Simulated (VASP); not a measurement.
# TlBi (Pm-3m) in VASP: vibrations by perturbation theory with LDA

Aim: the vibrations by perturbation theory of TlBi with LDA.

All numbers are computed with VASP 6.6.1; they aren't measurements. Logs are shortened: lines on timing, memory, paths and dates and some standing lists are left out, and cuts for length are marked.

## 1. The cell of the first run

The structure is cubic, space group Pm-3m (No. 221). Conventional cell: a = 3.849 Å, b = 3.849 Å, c = 3.849 Å, α = 90.00°, β = 90.00°, γ = 90.00°. Tl (site symmetry m-3m) has 8 Bi at 3.33 Å and 6 Tl at 3.85 Å within 4.4 Å. Within 4.4 Å of Bi (site symmetry m-3m) lie 8 Tl at 3.33 Å and 6 Bi at 3.85 Å.

## 2. Vibrations by perturbation theory, LDA

Contents of INCAR:

```
PREC = Accurate
ENCUT = 520
EDIFF = 1E-8
ISMEAR = 1
SIGMA = 0.27211
LREAL = F
LASPH = T
NELM = 80
ALGO = Normal
ISIF = 2
LWAVE = F
LCHARG = T
GGA = CA
IBRION = 8
NSW = 1
```

Contents of KPOINTS:

```
regular mesh
0
Gamma
  8 8 8
```

Contents of POSCAR:

```
TlBi
1.0
    3.8490031124      0.0000000000      0.0000000000
    0.0000000000      3.8490031124      0.0000000000
    0.0000000000      0.0000000000      3.8490031124
Tl Bi
1 1
Direct
    0.0000000000      0.0000000000      0.0000000000
    0.5000000000      0.5000000000      0.5000000000
```

Potentials or basis: VASP PAW LDA potentials, release 64 (Tl_d, Bi_d).

On the command line:

```console
> cat potpaw_LDA.64/Tl_d/POTCAR potpaw_LDA.64/Bi_d/POTCAR > POTCAR
> mpirun -np 1 vasp_std > vasp.out
```

OUTCAR:

```text
PREC = Accurate
   ENCUT = 520
   EDIFF = 1E-8
   ISMEAR = 1
   LREAL = F
   LASPH = T
   NELM = 80
   ISIF = 2
   GGA = CA
   IBRION = 8
   NSW = 1

 ion  position               nearest neighbor table
   1  0.000  0.000  0.000-   2 3.33   2 3.33   2 3.33   2 3.33   2 3.33   2 3.33   2 3.33   2 3.33

   2  0.500  0.500  0.500-   1 3.33   1 3.33   1 3.33   1 3.33   1 3.33   1 3.33   1 3.33   1 3.33

  LATTYP: Found a simple cubic cell.
 ALAT       =     3.8490031124

  Lattice vectors:

 A1 = (   3.8490031124,   0.0000000000,   0.0000000000)
 A2 = (   0.0000000000,   3.8490031124,   0.0000000000)
 A3 = (   0.0000000000,   0.0000000000,   3.8490031124)

Analysis of symmetry for initial positions (statically):
=====================================================================
 Subroutine PRICEL returns:
 Original cell was already a primitive cell.

 Routine SETGRP: Setting up the symmetry group for a
 simple cubic supercell.

 Subroutine GETGRP returns: Found 48 space group operations
 (whereof 48 operations were pure point group operations)
 out of a pool of 48 trial point group operations.

The static configuration has the point symmetry O_h .

Analysis of symmetry for dynamics (positions and initial velocities):
=====================================================================
 Subroutine PRICEL returns:
 Original cell was already a primitive cell.

 Routine SETGRP: Setting up the symmetry group for a
 simple cubic supercell.

 Subroutine GETGRP returns: Found 48 space group operations
 (whereof 48 operations were pure point group operations)
 out of a pool of 48 trial point group operations.

The dynamic configuration has the point symmetry O_h .

 Subroutine INISYM returns: Found 48 space group operations
 (whereof 48 operations are pure point group operations),
 and found     1 'primitive' translations

[... 665 lines left out ...]
  in kB        1.5786094      1.5786094      1.5786094     -0.0000000     -0.0000000      0.0000000
  external PRESSURE =       1.5786094 kB  Pullay stress =       0.0000000 kB

 VOLUME and BASIS-vectors are now :
 -----------------------------------------------------------------------------
  energy-cutoff  :      520.00
  volume of cell :       57.02
      direct lattice vectors                 reciprocal lattice vectors
     3.849003112  0.000000000  0.000000000     0.259807532  0.000000000  0.000000000
     0.000000000  3.849003112  0.000000000     0.000000000  0.259807532  0.000000000
     0.000000000  0.000000000  3.849003112     0.000000000  0.000000000  0.259807532

 POSITION                                       TOTAL-FORCE (eV/Angst)
 -----------------------------------------------------------------------------------
      0.00000      0.00000      0.00000         0.000000      0.000000      0.000000
      1.92450      1.92450      1.92450         0.000000      0.000000      0.000000
 -----------------------------------------------------------------------------------
    total drift:                                0.000000      0.000000      0.000000

  FREE ENERGIE OF THE ION-ELECTRON SYSTEM (eV)
  ---------------------------------------------------
  free  energy   TOTEN  =        -7.3804051128 eV

  energy  without entropy=       -7.3905036476  energy(sigma->0) =       -7.38377129

[... ionic steps 2 to 3 ...]

--------------------------------------- Ionic step        4  -------------------------------------------

------------------------ aborting loop because EDIFF is reached ----------------------------------------

[... ionic steps 5 to 6 ...]

--------------------------------------- Ionic step        7  -------------------------------------------

 Free energy of the ion-electron system (eV)
  ---------------------------------------------------
  ---------------------------------------------------
  free energy    TOTEN  =        -0.33697308 eV

  energy without entropy =       -0.33697308

------------------------ aborting loop because EDIFF is reached ----------------------------------------

 INTERNAL STRAIN TENSOR  FOR ION    2  DIRECTION 1   (eV/Angst):
 -----------------------------------------------------------------------------
    -0.04016  0.00000  0.00000
     0.00000  0.01458 -0.00000
    -0.00000 -0.00000  0.01458

 INTERNAL STRAIN TENSOR FOR ION    2 for displacements in x,y,z  (eV/Angst):
          X           Y           Z          XY          YZ          ZX
  --------------------------------------------------------------------------------
  x     0.00000     0.00000     0.00000     0.00000     0.00000     0.00000
  y     0.00000     0.00000     0.00000     0.00000     0.00000     0.00000
  z     0.00000     0.00000     0.00000     0.00000     0.00000     0.00000

 SECOND DERIVATIVES (NOT SYMMETRIZED)
 ------------------------------------
               1X          1Y          1Z          2X          2Y          2Z
  1X    -1.900252   -0.000000    0.000000    1.900252    0.000000   -0.000000
  1Y    -0.000000   -1.900252    0.000000    0.000000    1.900252   -0.000000
  1Z     0.000000    0.000000   -1.900252   -0.000000   -0.000000    1.900252
  2X     1.884014    0.000000   -0.000000   -1.884014   -0.000000    0.000000
  2Y     0.000000    1.884014    0.000000   -0.000000   -1.884014   -0.000000
  2Z     0.000000    0.000000    1.884014   -0.000000   -0.000000   -1.884014

 Eigenvectors and eigenvalues of the dynamical matrix
 ----------------------------------------------------

   1 f  =    2.115585 THz    13.292615 2PiTHz   70.568332 cm-1     8.749354 meV
             X         Y         Z           dx          dy          dz
      0.000000  0.000000  0.000000    -0.700775    0.128933   -0.000000
      1.924502  1.924502  1.924502     0.690052   -0.126960    0.000000
[... 21 lines left out ...]
   6 f/i=    0.004538 THz     0.028515 2PiTHz    0.151383 cm-1     0.018769 meV
             X         Y         Z           dx          dy          dz
      0.000000  0.000000  0.000000    -0.649726   -0.264852   -0.000000
      1.924502  1.924502  1.924502    -0.659822   -0.268967    0.000000

--------------------------------------------------------------------------------------------------------

 ELASTIC MODULI CONTR FROM IONIC RELAXATION (kBar)
 Direction    XX          YY          ZZ          XY          YZ          ZX
 --------------------------------------------------------------------------------
 XX           0.0000      0.0000      0.0000      0.0000      0.0000      0.0000
 YY           0.0000      0.0000      0.0000      0.0000      0.0000      0.0000
 ZZ           0.0000      0.0000      0.0000      0.0000      0.0000      0.0000
 XY           0.0000      0.0000      0.0000      0.0000      0.0000      0.0000
 YZ           0.0000      0.0000      0.0000      0.0000      0.0000      0.0000
 ZX           0.0000      0.0000      0.0000      0.0000      0.0000      0.0000
 --------------------------------------------------------------------------------
```

OSZICAR:

```text
N       E                     dE             d eps       ncg     rms          rms(c)
DAV:   1     0.221796099102E+03    0.22180E+03   -0.15194E+04  1260   0.174E+03
DAV:   2     0.497601802113E+01   -0.21682E+03   -0.21354E+03  1280   0.416E+02
DAV:   3    -0.710026821926E+01   -0.12076E+02   -0.11907E+02  1494   0.105E+02
DAV:   4    -0.740837984514E+01   -0.30811E+00   -0.30793E+00  1424   0.167E+01
[... 44 lines left out ...]
RMM:  12    -0.336973077054E+00    0.89943E-07    0.20976E-07  4613   0.169E-04    0.186E-06
RMM:  13    -0.336973104772E+00   -0.27718E-07    0.14925E-07  4753   0.120E-04    0.100E-06
RMM:  14    -0.336973085115E+00    0.19658E-07    0.10507E-07  4087   0.933E-05    0.266E-07
RMM:  15    -0.336973083709E+00    0.14056E-08    0.62610E-08  3684   0.817E-05    0.359E-07
 Linear response finished
```

Wall time 2.4 min (1 thread of Intel Xeon Platinum 8488C (Sapphire Rapids), shared host); peak memory 0.32 GiB.

Results:

```yaml
Highest_phonon_frequency_at_Γ: 71 cm⁻¹
```

Phonon frequencies in cm⁻¹ (negative: imaginary):
| q point | frequencies |
| --- | --- |
| (0.000, 0.000, 0.000) | 0 0 0 71 71 71 |

Caveat: so wide a smearing shifts energies and pressures; spin-orbit coupling is left out, which moves the levels of the heavy elements.

A closer look at the VASP input:

There is a warning in the output of the VASP run above:

```
Your highest band is occupied at some k-points! Unless you are
performing a calculation for an insulator or semiconductor, without
unoccupied bands, you have included TOO FEW BANDS!! Please increase
the parameter NBANDS in file INCAR to ensure that the highest band
is unoccupied at all k-points. It is always recommended to include
a few unoccupied bands to accelerate the convergence of
molecular-dynamics runs (even for insulators or semiconductors),
since the presence of unoccupied bands improves wavefunction
prediction and helps to suppress 'band-crossings'.
```

With 18 bands the highest one wasn't always empty. A run without an empty band can't tell whether further states should be occupied, and if they should, its results are off.

The run was repeated with this line in the INCAR, and nothing else changed:

```
NBANDS = 26
```

The warning no longer appears.

|  | first run | second run |
| --- | --- | --- |
| lowest mode of the calculated cell (cm⁻¹) | 0 | 0 |
| highest mode of the calculated cell (cm⁻¹) | 71 | 71 |

Here the values hardly move, which could only be known by checking.

Both runs used VASP 6.6.1, the later one in a build with local bug fixes. The second took 172 s on one core of an Intel Xeon 6975P-C, on a shared host.
